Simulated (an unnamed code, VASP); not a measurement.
## TiZn2 (Zn-Ti-Zn stack, (100) layers) in two plane-wave programs

Wanted: the spread between two codes on one cell, functional and k mesh. Of the first pair: The structure shown is the start of the unnamed-code relaxation below; VASP solves that cell, so the two are compared at the walk's first step.

Method: plane waves, with VASP 6.6.1 beside it; PBEsol, in the unnamed code.

## 1. Set-up

The cell holds 3 atoms: 2 Zn and 1 Ti. Cell: a = 2.923 Å, b = 2.923 Å, c = 32.067 Å, α = 90.0°, β = 90.0°, γ = 90.0°. It derives from TiZn2. Vacuum lies along c. The height across the vacuum is the one that the program set for its solve, not the one typed.

## 2. The unnamed code: relaxation, PBEsol

The unnamed code runs on its PAW soft_1 files.

The two programs are compared at the cell with which this relaxation starts, whose forces are those of its first step.

Input file input.yaml:

```yaml
crystal:
  lattice:
    - [2.92265, 0.0, 0.0]
    - [0.0, 2.92265, 0.0]
    - [0.0, 0.0, 15.13326]
  atoms:
    - { symbol: Zn, position: [0.0, 0.0, 0.36343796] }
    - { symbol: Ti, position: [0.5, 0.5, 0.5] }
    - { symbol: Zn, position: [0.0, 0.0, 0.63656204] }
  periodic: [true, true, false]
kpoints:
  mp_grid: { grid: [6, 6, 1] }
hamiltonian:
  xc: pbesol
  pseudopotentials: { kind: paw, paw: { folder: soft_1 }, xc_functional: pbe }
scf:
  occupations: { method: gaussian, width: 0.1 }
output:
  forces: true
  stress: true
  eigenvalues: true
relax:
  adjacent_minimum: "off"
  f_tol: 0.05
  max_steps: 80
  cell: { stress_2d_tol: 0.02 }
```

Run with:

```
dft run input.yaml --threads 4 --pin off --max-ram 12288MiB --backend cpu --events-out ev --progress --plain --runs-dir out
```

Numbers of over 12 decimals in the logs are rounded to 6 here.

The program printed:

```text
Warning: crystal.periodic: the lattice vector that does not repeat stood 0.000° off the slab's normal, 15.133 Å along it as the deck builds it. The run solves the slab on a vector along the normal, 32.067 Å long, with every atom where it was (on the deck's vector they left 11.00 Å outside them, and the widest stretch free of ions among them is 2.07 Å). A fractional position that the run reports is one of the run's ce [...]
The last accepted step is kept in <dir> (removed where the run ends without a failure and the disk answers)
crystal.periodic: the lattice vector that does not repeat stood 0.000° off the slab's normal, 15.133 Å along it as the deck builds it. The run solves the slab on a vector along the normal, 32.067 Å long, with every atom where it was (on the deck's vector they left 11.00 Å outside them, and the widest stretch free of ions among them is 2.07 Å). A fractional position that the run reports is one of the run's cell, which [...]
Engine: dft, aarch64-unknown-linux-gnu
Pseudopotentials: kind: paw
Pseudopotential: Zn, paw, valence charge 12, recommended cutoff 420 eV (normal), soft_1/Zn.paw
Pseudopotential: Ti, paw, valence charge 12, recommended cutoff 420 eV (normal), soft_1/Ti.paw
Functional definition: PBEsol
  exchange = pbesol_x
  correlation = pbesol_c
Crystal: 3 atoms, lattice volume = 273.908 Å³
Basis set: ecut = 420 eV, 5263 PW (Γ), exchange–correlation on 40×40×432 points (8 copies of the dense FFT grid, shifted against one another)
Bands: 22, of which v1, the nominal top of the filled ones, is band 18 counted from 1 (17 counted from 0)
Symmetry: 16 space group operations
Space group: P4/mmm (ITA 123), of the structure as read, at distance tolerance 6.5e-5 Å
k-points: 10 of 36
Non-local potential: Zn, projectors of the file, l = 0: 2, l = 1: 2, l = 2: 3, l = 3: 1
Non-local potential: Ti, projectors of the file, l = 0: 3, l = 1: 2, l = 2: 3, l = 3: 1
PAW form: soft (Blöchl's): semilocal exchange-correlation on the pseudo side does not see the compensation charge
PAW frozen core: Zn, regenerated for the run's functional, and the local potential with it (the file was generated under x = pbe(κ = 0.804, μ = 0.219515), c = pbe(β = 0.066725))
PAW frozen core: Ti, regenerated for the run's functional, and the local potential with it (the file was generated under x = pbe(κ = 0.804, μ = 0.219515), c = pbe(β = 0.066725))
PAW one-centre angular grid: Zn, 590 points (default); XC on 64 Gauss nodes
PAW one-centre angular grid: Ti, 590 points (default); XC on 64 Gauss nodes
Initial density: superposition of atomic densities (neutral atoms: chi_scale 0, normalization atom)
Initial wavefunctions: pseudopotential atomic-orbital guess
Functional: x = pbesol(κ = 0.804, μ = 0.123457), c = pbesol(β = 0.046)
SCF iter   1: F=—  HF=-9036.527588 eV  |F-HF|=—  |Δ(HF+E_count)|=         —  Δρ=3.48e-2  dr2=1.71e1  ethr=3.10e-3  ⟨swp⟩=14.3  Hψ=1852  notcnv=0
[...]
preconditioner: auto → LDOS  [metal: Δε(μ)=0.073 eV  Ē_g=7.512 eV  σ=0.100 eV  W_gap=0.37  n_scr=20 (ndim 8)  ℏωp=12.6 eV  f_vac=0.759  D(μ)=4.23/eV (n_scr^D=18)  β→1.0]
SCF iter   2: F=—  HF=-9034.953137 eV  |F-HF|=—  |Δ(HF+E_count)|=   4.37e-4  Δρ=5.58e-4  dr2=1.06e-3  ethr=1.25e-5  ⟨swp⟩=2.3  Hψ=362  notcnv=0
SCF iter   3: F=—  HF=-9034.953040 eV  |F-HF|=—  |Δ(HF+E_count)|=   9.77e-5  Δρ=2.83e-4  dr2=1.84e-4  ethr=2.95e-6  ⟨swp⟩=3.1  Hψ=474  notcnv=0
SCF iter   4: F=—  HF=-9034.953017 eV  |F-HF|=—  |Δ(HF+E_count)|=   2.23e-5  Δρ=1.16e-4  dr2=5.69e-5  ethr=5.10e-7  ⟨swp⟩=2.7  Hψ=434  notcnv=0
SCF iter   5: F=—  HF=-9034.953014 eV  |F-HF|=—  |Δ(HF+E_count)|=   2.73e-6  Δρ=3.71e-5  dr2=8.96e-6  ethr=1.58e-7  ⟨swp⟩=2.5  Hψ=389  notcnv=0
SCF iter   6: F=—  HF=-9034.953018 eV  |F-HF|=—  |Δ(HF+E_count)|=   3.92e-6  Δρ=1.47e-5  dr2=7.88e-7  ethr=2.49e-8  ⟨swp⟩=2.3  Hψ=332  notcnv=0
SCF iter   7: F=-9034.953019 eV  HF=-9034.953019 eV  |F-HF|=1.21e-7  |Δ(HF+E_count)|=   4.76e-7  Δρ=6.21e-6  dr2=7.91e-8  ethr=8.33e-10  ⟨swp⟩=9.9  Hψ=1345  notcnv=0
SCF 5 converged in 7 iterations: F = -9034.953019 eV  dr2 = 7.91e-8
relax step   5: F+E_penalty+E_count = -9034.95301896 eV  Δ(F+E_penalty+E_count) = -5.486e-3 eV  max|allowed force component| = 9.009e-4 eV/Å  Δτ_max = 0.0261 Å  P = -0.240 N/m  Ω = 242.976 Å³  energy of the carried Pulay correction = +2.713e-3 eV  fix = [c, alpha, beta]  reactions: c -0.000 N/m  (7 SCF iters, dr2 threshold 3.00e-7 eV, accepted)
[...]
relax step   6: F+E_penalty+E_count = -9034.95358178 eV  Δ(F+E_penalty+E_count) = -5.628e-4 eV  max|allowed force component| = 1.926e-4 eV/Å  Δτ_max = 0.0090 Å  P = +0.019 N/m  Ω = 241.208 Å³  energy of the carried Pulay correction = +2.880e-3 eV  fix = [c, alpha, beta]  reactions: c +0.000 N/m  (7 SCF iters, dr2 threshold 7.21e-8 eV, accepted)
[...]
relax step   7: F+E_penalty+E_count = -9034.95080825 eV  Δ(F+E_penalty+E_count) = +2.774e-3 eV  max|allowed force component| = 5.835e-4 eV/Å  Δτ_max = 0.0000 Å  P = +0.011 N/m  Ω = 241.208 Å³  fix = [c, alpha, beta]  reactions: c +0.000 N/m  stress off target by 1.05e-2 N/m on what of the cell is left free  SCF on the basis re-selected at this cell (its energy is not comparable with the rows above)  (11 SCF iters)
basis re-selected at this cell: Δ(F+E_penalty+E_count) = +2.774e-3 eV, ΔP = -0.008 N/m vs the last step (what re-selecting the basis moved, of the pressure what is left beyond the Pulay correction that the steps carried, after the strain that the cell walked since its last selection, with what the two solves' SCF thresholds leave and, on support functions, any second-order correction that the steps lacked; it is no m [...]
SCF converged after 11 iterations
Free energy (F): -9034.950808 eV
Harris-Foulkes:  -9034.950808 eV  (|F-HF|=1.64e-11)
Internal energy: -9034.929903 eV  (E = F + TS)
E sigma→0 (E₀):  -9034.940356 eV
Entropy (-TS):   -0.020905 eV (-6.968 meV/atom)
Fermi energy:    -3.786711 eV
--- Per-component energies (eV) ---
  E_band       = -606.396810
  E_kinetic    = 578.535861
  E_local      = -101049.599966  (includes V_loc(G=0)·N_el)
  E_nonlocal   = 1698.087739
  E_hartree    = 49710.335309
  E_xc         = -271.019814
  E_vxc        = -247.966176  (∫ρ·V_xc dr)
  E_paw        = -4733.213177  (= ΣΔE_a)
  E_vpaw       = -1006.124202  (= ΣTr[D̂ρ^β])
  E_aug_tail   = -0.000613  (compensation charges beyond the density's cutoff)
  E_ewald      = 45030.210662
  E_core_change = 1.734096  (= ΣΔE_core)
  E_smearing   = -0.020905  (= −TS)
  E_closure    = -0.000000  (closes the sum)
  Σ components = -9034.950808   (vs F -9034.950808, Δ=0.00e0)
--- Forces (eV/Å), atoms counted from 1 ---
  atom   1  Zn    -0.00000000     0.00000000    -0.00058350
  atom   2  Ti     0.00000000    -0.00000000     0.00000000
  atom   3  Zn     0.00000000    -0.00000000     0.00058350
  max |Σ_I F_I| component: 2.17e-19 eV/Å
--- 2D stress c σ (N/m, compression-positive) ---
        0.010501       0.000000       0.000000
        0.000000       0.010501       0.000000
        0.000000       0.000000       0.000000
  P = ½ c Tr σ = 0.0105 N/m
--- Band table (eV; the first three rows and the last of 10) ---
  k-point 0: bands = [... 14 lower, -10.4063, -9.9054, -6.5100, -4.6106, -3.3549, -3.0488, -1.4448, -1.4448]
  k-point 1: bands = [... 14 lower, -10.4779, -9.6349, -5.9280, -4.2902, -3.5303, -2.7248, -1.3350, -1.2809]
  k-point 2: bands = [... 14 lower, -9.2523, -8.4347, -4.6332, -4.1629, -4.1006, -2.2491, -1.5196, -1.1172]
  k-point 9: bands = [... 14 lower, -6.5308, -4.6909, -4.6909, -2.1040, -2.1040, -1.9218, -0.1467, 0.8477]
--- Relaxed structure (6 steps of the walk, 6 accepted, 1 SCFs on fresh bases) ---
  F+E_penalty+E_count = -9034.95080825 eV   max|allowed force component| = 5.835e-4 eV/Å   (the final SCF, on the basis selected at the relaxed cell)
  cell:  # Å, volume = 241.2075 Å³
    - [2.742645, 0, 0]
    - [0, 2.742645, 0]
    - [0, 0, 32.066515]
  atoms:
    - { symbol: Zn, position: [0, 0, 0.177645] }
    - { symbol: Ti, position: [0.5, 0.5, 0.235967] }
    - { symbol: Zn, position: [0, 0, 0.294288] }
```

It took 9.6 s on 4 threads of Arm Neoverse V2, shared host; peak memory 0.58 GiB.

## 3. VASP: single point, PBEsol, start cell, pair 1

The same cell, functional, mesh and smearing now go to VASP, with its own data sets.

Lines of VASP's logs that name or quote its potential files are left out.

Input file INCAR:

```
SYSTEM = TiZn2
PREC = Accurate
ENCUT = 400
EDIFF = 1E-06
NELM = 120
ISMEAR = 0
SIGMA = 0.1
LREAL = .FALSE.
ALGO = Normal
GGA = PS
NBANDS = 24
LASPH = .TRUE.
LORBIT = 11
LWAVE = .FALSE.
LCHARG = .FALSE.
ISIF = 2
LDIPOL = .TRUE.
IDIPOL = 3
DIPOL = 0.5 0.5 0.236
LVHAR = .TRUE.
GGA_COMPAT = .FALSE.
NELMDL = -8
KPAR = 2
```

Input file POSCAR:

```
TiZn2
1.0
    2.9226500000      0.0000000000      0.0000000000
    0.0000000000      2.9226500000      0.0000000000
    0.0000000000      0.0000000000     32.0665150000
Zn Ti
2 1
Direct
    0.0000000000      0.0000000000      0.1715185139
    0.0000000000      0.0000000000      0.3004149032
    0.5000000000      0.5000000000      0.2359667086
```

Input file KPOINTS:

```
Automatic mesh
0
Gamma
6 6 1
0 0 0
```

PAW data sets: Zn and Ti_sv (PBE family, release 64).

Run with:

```
mpirun -np 2 vasp_std
```

The program printed:

```text
[banner, memory and clock lines left out]
running    2 mpi-ranks, on    1 nodes
 distrk:  each k-point on    1 cores,    2 groups
 distr:  one band on    1 cores,    1 groups

 POSCAR found type information on POSCAR ZnTi
 POSCAR found :  2 types and       3 ions
|                                                                             |
|               ----> ADVICE to this user running VASP <----                  |
|                                                                             |
|     You enforced a specific xc type in the INCAR file but a different       |
|     [... a line on the potential file left out ...]
|     I HOPE YOU KNOW WHAT YOU ARE DOING!                                     |
|                                                                             |

 LDA part: xc-table for (Slater+PW92), standard interpolation
 POSCAR, INCAR and KPOINTS ok, starting setup
 FFT: planning ... GRIDC
 FFT: planning ... GRID_SOFT
 FFT: planning ... GRID
 WAVECAR not read
 entering main loop
       N       E                     dE             d eps       ncg     rms          rms(c)
DAV:   1     0.200641347645E+03    0.20064E+03   -0.15215E+04   576   0.109E+03
DAV:   2     0.727540437435E+01   -0.19337E+03   -0.19193E+03   560   0.306E+02
DAV:   3    -0.105666358200E+02   -0.17842E+02   -0.17590E+02   808   0.916E+01
DAV:   4    -0.118286719125E+02   -0.12620E+01   -0.12585E+01   544   0.169E+01
DAV:   5    -0.119167711175E+02   -0.88099E-01   -0.88085E-01   704   0.357E+00
DAV:   6    -0.119177604658E+02   -0.98935E-03   -0.98935E-03   584   0.404E-01
DAV:   7    -0.119177877472E+02   -0.27281E-04   -0.27281E-04   744   0.567E-02
DAV:   8    -0.119177879123E+02   -0.16508E-06   -0.16504E-06   496   0.522E-03    0.817E+00
DAV:   9    -0.103878056841E+02    0.15300E+01   -0.57055E+00   528   0.255E+01    0.293E+00
DAV:  10    -0.102588457579E+02    0.12896E+00   -0.14730E+00   536   0.517E+00    0.177E+00
DAV:  11    -0.102376396425E+02    0.21206E-01   -0.98385E-01   608   0.572E+00    0.137E+00
DAV:  12    -0.102021222275E+02    0.35517E-01   -0.16776E-01   608   0.263E+00    0.466E-01
DAV:  13    -0.102005525215E+02    0.15697E-02   -0.81361E-03   552   0.668E-01    0.842E-02
DAV:  14    -0.102007664334E+02   -0.21391E-03   -0.82502E-04   616   0.186E-01    0.560E-02
[...]
DAV:  18    -0.102013044604E+02   -0.14188E-03   -0.16834E-05   544   0.372E-02    0.566E-03
DAV:  19    -0.102015861145E+02   -0.28165E-03   -0.26007E-05   440   0.151E-02    0.348E-03
DAV:  20    -0.102016189544E+02   -0.32840E-04   -0.21162E-06   424   0.763E-03    0.213E-03
DAV:  21    -0.102016761497E+02   -0.57195E-04   -0.30233E-06   344   0.430E-03    0.667E-04
DAV:  22    -0.102016887043E+02   -0.12555E-04   -0.22576E-07   360   0.155E-03    0.515E-04
DAV:  23    -0.102016957361E+02   -0.70318E-05   -0.14093E-07   336   0.150E-03    0.224E-04
DAV:  24    -0.102016970271E+02   -0.12910E-05   -0.27265E-08   328   0.966E-04    0.127E-04
DAV:  25    -0.102016974472E+02   -0.42010E-06   -0.43852E-09   304   0.419E-04
   1 F= -.10201697E+02 E0= -.10185442E+02  d E =-.325105E-01
```

OUTCAR, selected parts (step 3):

```text
ion  position               nearest neighbor table
   1  0.000  0.000  0.172-   3 2.92   3 2.92   3 2.92   3 2.92
   2  0.000  0.000  0.300-   3 2.92   3 2.92   3 2.92   3 2.92
   3  0.500  0.500  0.236-   2 2.92   2 2.92   2 2.92   2 2.92   1 2.92   1 2.92   1 2.92   1 2.92

  LATTYP: Found a simple tetragonal cell.
 ALAT       =     2.9226500000
 C/A-ratio  =    10.9717260021

 Subroutine GETGRP returns: Found 16 space group operations
 (whereof  8 operations were pure point group operations)

The static configuration has the point symmetry C_4v.
 The point group associated with its full space group is D_4h.

 Found     10 irreducible k-points:

   k-points           NKPTS =     10   k-points in BZ     NKDIM =     10   number of bands    NBANDS=     24

   dimension x,y,z NGX =    20 NGY =   20 NGZ =  210
   dimension x,y,z NGXF=    40 NGYF=   40 NGZF=  420

   ENCUT  =  400.0 eV  29.40 Ry    5.42 a.u.   4.77  4.77 52.29*2*pi/ulx,y,z

   NELECT =      36.0000    total number of electrons

 k-points in reciprocal lattice and weights: Automatic mesh
   0.00000000  0.00000000  0.00000000       0.028
   0.16666667  0.00000000  0.00000000       0.111
   0.33333333  0.00000000  0.00000000       0.111
   0.50000000  0.00000000  0.00000000       0.056
   0.16666667  0.16666667  0.00000000       0.111
   0.33333333  0.16666667  0.00000000       0.222
   0.50000000  0.16666667  0.00000000       0.111
   0.33333333  0.33333333  0.00000000       0.111
   0.50000000  0.33333333  0.00000000       0.111
   0.50000000  0.50000000  0.00000000       0.028

 dipolmoment           0.000000      0.000000     -0.000003 electrons x Angstroem

 average (electrostatic) potential at core
       1 -41.3560       2 -41.3560       3 -82.9939

 E-fermi :  -2.2645

 k-point     1 :       0.0000    0.0000    0.0000
  band No.  band energies     occupation
    ...
     14      -8.8434      2.00000
     15      -8.8418      2.00000
     16      -8.0722      2.00000
     17      -4.7588      2.00000
     18      -2.8648      2.00000
     19      -1.9010      0.00000
     20      -1.7162      0.00000
     21      -0.4442      0.00000
     22      -0.4442      0.00000
     23       0.5440      0.00000
    ...

 k-point     2 :       0.1667    0.0000    0.0000
  band No.  band energies     occupation
    ...
     14      -8.8893      2.00000
     15      -8.7817      2.00000
     16      -7.7439      2.00000
     17      -4.2489      2.00000
     18      -2.6362      2.00000
     19      -2.0177      0.00048
     20      -1.4619      0.00000
     21      -0.3681      0.00000
     22      -0.2178      0.00000
     23       0.1897      0.00000
    ...

 k-point     3 :       0.3333    0.0000    0.0000
  band No.  band energies     occupation
    ...
     15      -7.2924      2.00000
     16      -6.5662      2.00000
     17      -3.0691      2.00000
     18      -2.5857      1.99999
     19      -2.5142      1.99958
     20      -1.1328      0.00000
     21      -0.4202      0.00000
     22      -0.2164      0.00000
     23      -0.0156      0.00000
     24       1.1655      0.00000

  Total       -4.5655431     -4.5655431     -4.6484266      0.0000000      0.0000000      0.0000000
  in kB      -26.7053117    -26.7053117    -27.1901235      0.0000000      0.0000000      0.0000000
  external PRESSURE =     -26.8669156 kB  Pullay stress =       0.0000000 kB

  energy-cutoff  :      400.00
  volume of cell :      273.91
      direct lattice vectors                 reciprocal lattice vectors
     2.922650000  0.000000000  0.000000000     0.342155236  0.000000000  0.000000000
     0.000000000  2.922650000  0.000000000     0.000000000  0.342155236  0.000000000
     0.000000000  0.000000000 32.066515000     0.000000000  0.000000000  0.031185179

 POSITION                                       TOTAL-FORCE (eV/Angst)
 -----------------------------------------------------------------------------------
      0.00000      0.00000      5.50000        -0.000000     -0.000000      1.080149
      0.00000      0.00000      9.63326         0.000000      0.000000     -1.080149
      1.46132      1.46132      7.56663        -0.000000      0.000000      0.000000
 -----------------------------------------------------------------------------------
    total drift:                               -0.000000     -0.000000     -0.000610

  FREE ENERGIE OF THE ION-ELECTRON SYSTEM (eV)
  ---------------------------------------------------
  free  energy   TOTEN  =       -10.2016974472 eV

  energy  without entropy=      -10.1691869843  energy(sigma->0) =      -10.18544222

 vacuum level on the upper side and lower side of the slab         1.504         1.504

 total charge
# of ion       s       p       d       tot
------------------------------------------
    1        0.626   0.319   9.716  10.661
    2        0.626   0.319   9.716  10.661
    3        2.189   6.072   1.876  10.137
--------------------------------------------------
tot          3.441   6.711  21.308  31.459

[... 3 further parts left out ...]
```

The PAW data sets were made with PBE, which is usual practice but a small mismatch for other functionals.

## 4. Side by side

Known differences besides the potentials themselves: the unnamed code cuts the interaction across the vacuum, VASP repeats the sheet with a dipole correction (LDIPOL); the cutoff is 420 eV in the unnamed code and 400 eV in VASP; the unnamed code makes its cores anew for this functional, VASP keeps those of its PBE data sets. Total energies have different zeros and are not compared.

Forces (eV/Å; atoms numbered as in POSCAR):

```tsv
atom	unnamed code x, y, z	VASP x, y, z
Zn1	0.000, 0.000, 1.086	0.000, 0.000, 1.080
Zn2	0.000, 0.000, -1.086	0.000, 0.000, -1.080
Ti3	0.000, 0.000, 0.000	0.000, 0.000, 0.000
```

The forces differ by 2.5 meV/Å r.m.s., which is 0.5 % of the r.m.s. force of 0.509 eV/Å (both taken over all components). Where the cell holds vacuum, a pressure given here is an average over it and none of the material.

## 5. The unnamed code: relaxation, PBEsol

This run makes the geometry at which the two programs are then compared.

The structure compared here is the end of the unnamed-code relaxation.

This is the run of step 2 again, met here at its other cell.

[end of part 1 of 2]

[Lines on the potential files, build, host, timing and source positions are cut from VASP's logs without a mark.]

[Logs are printed without paths, hosts, clocks, repeated set-up lines and the standing remarks that a program may print on its own settings, such as how far it seeks lower states.]

[Hosts, paths, dates, database ids (printed as entryN), source tags and the programs' standing remarks are cut or masked in the printed files.]
